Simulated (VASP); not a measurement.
Runs of VASP 6.6.1 on Hf2F3. The rows' cells differ; the cell of one of them follows. It takes space group Pm-3m (No. 221, cubic). The conventional cell has a = 4.462 Å, b = 4.462 Å, c = 4.462 Å, α = 90.00°, β = 90.00°, γ = 90.00°. Around Hf (site symmetry m-3m) lie 6 F at 2.23 Å. Hf (site symmetry m-3m) is surrounded by 12 F at 3.16 Å. F (site symmetry 4/mmm) has 2 Hf at 2.23 Å as nearest neighbours. The cell was built by a generator and needn't be a form met in nature.

```csv
task,cell,k mesh,cutoff (eV),gap on the mesh (eV),pressure (GPa),relaxed volume (Å³/atom)
single point,"random cell by space group and Wyckoff sites (Pm-3m, No. 221)",4 × 4 × 4,520,none,-5.4,-
single point,"random cell by space group and Wyckoff sites (Pm-3m, No. 221)",8 × 8 × 8,520,none,-1.5,-
relaxation of cell and atoms,"relaxed from: random cell by space group and Wyckoff sites (Pm-3m, No. 221)",4 × 4 × 4,600,-,0.0,16.40
relaxation of cell and atoms,"relaxed from: random cell by space group and Wyckoff sites (Pm-3m, No. 221)",8 × 8 × 8,600,-,0.0,(a)
```

Alike in all rows: level PBE; potentials or basis VASP PAW PBE potentials, release 64 (Hf_pv, F); no spin polarisation; smearing gaussian 0.1 eV.

Task: Fill in the values left out.

Result: (a) 16.36.

Caveats: an odd number of electrons without spin polarisation forces a metal (some runs); a magnetic or distorted state may lie lower (some runs); the bands computed are all filled at some k points, so no gap is given (some runs).

A k mesh can miss the band edges, and the runs leave out spin-orbit coupling on Hf.

A gap of «none» marks a metal or a gap under the smearing width.

Wall time of the runs with 5 atoms in the input: PBE single point (2 runs), 52 to 81 s each; PBE cell relaxation (2 runs), 1.8 to 4.6 min each. They ran on one MPI rank of Intel Xeon 8259CL. Launch command: `mpirun -np 1 vasp_std > vasp.out`. This isn't a like-for-like benchmark. The hosts were shared with other jobs.

A closer look at the VASP input:

There is a warning in the output of some of the VASP runs behind these results:

```
Your highest band is occupied at some k-points! Unless you are
performing a calculation for an insulator or semiconductor, without
unoccupied bands, you have included TOO FEW BANDS!! Please increase
the parameter NBANDS in file INCAR to ensure that the highest band
is unoccupied at all k-points. It is always recommended to include
a few unoccupied bands to accelerate the convergence of
molecular-dynamics runs (even for insulators or semiconductors),
since the presence of unoccupied bands improves wavefunction
prediction and helps to suppress 'band-crossings'.
```

With so few bands the highest one wasn't always empty. A run without an empty band can't tell whether further states should be occupied, and if they should, its results are off.

The runs in the next table were repeated with the change shown and all else as before. The warning no longer appears. No other runs are compared here.

| run | change | quantity | first run | second run |
| --- | --- | --- | --- | --- |
| Hf2F3, PBE, 4×4×4 mesh | NBANDS default → 34 | relaxed volume per atom (Å³) | 16.40 | 16.40 |
| Hf2F3, PBE, 8×8×8 mesh | NBANDS default → 34 | relaxed volume per atom (Å³) | 16.36 | 16.36 |

The values in the table hardly move, which could only be known by checking.

All runs used VASP 6.6.1, the later ones in a build with local bug fixes. The second runs took 56 s to 118 s each on one core of an Intel Xeon, on a shared host.
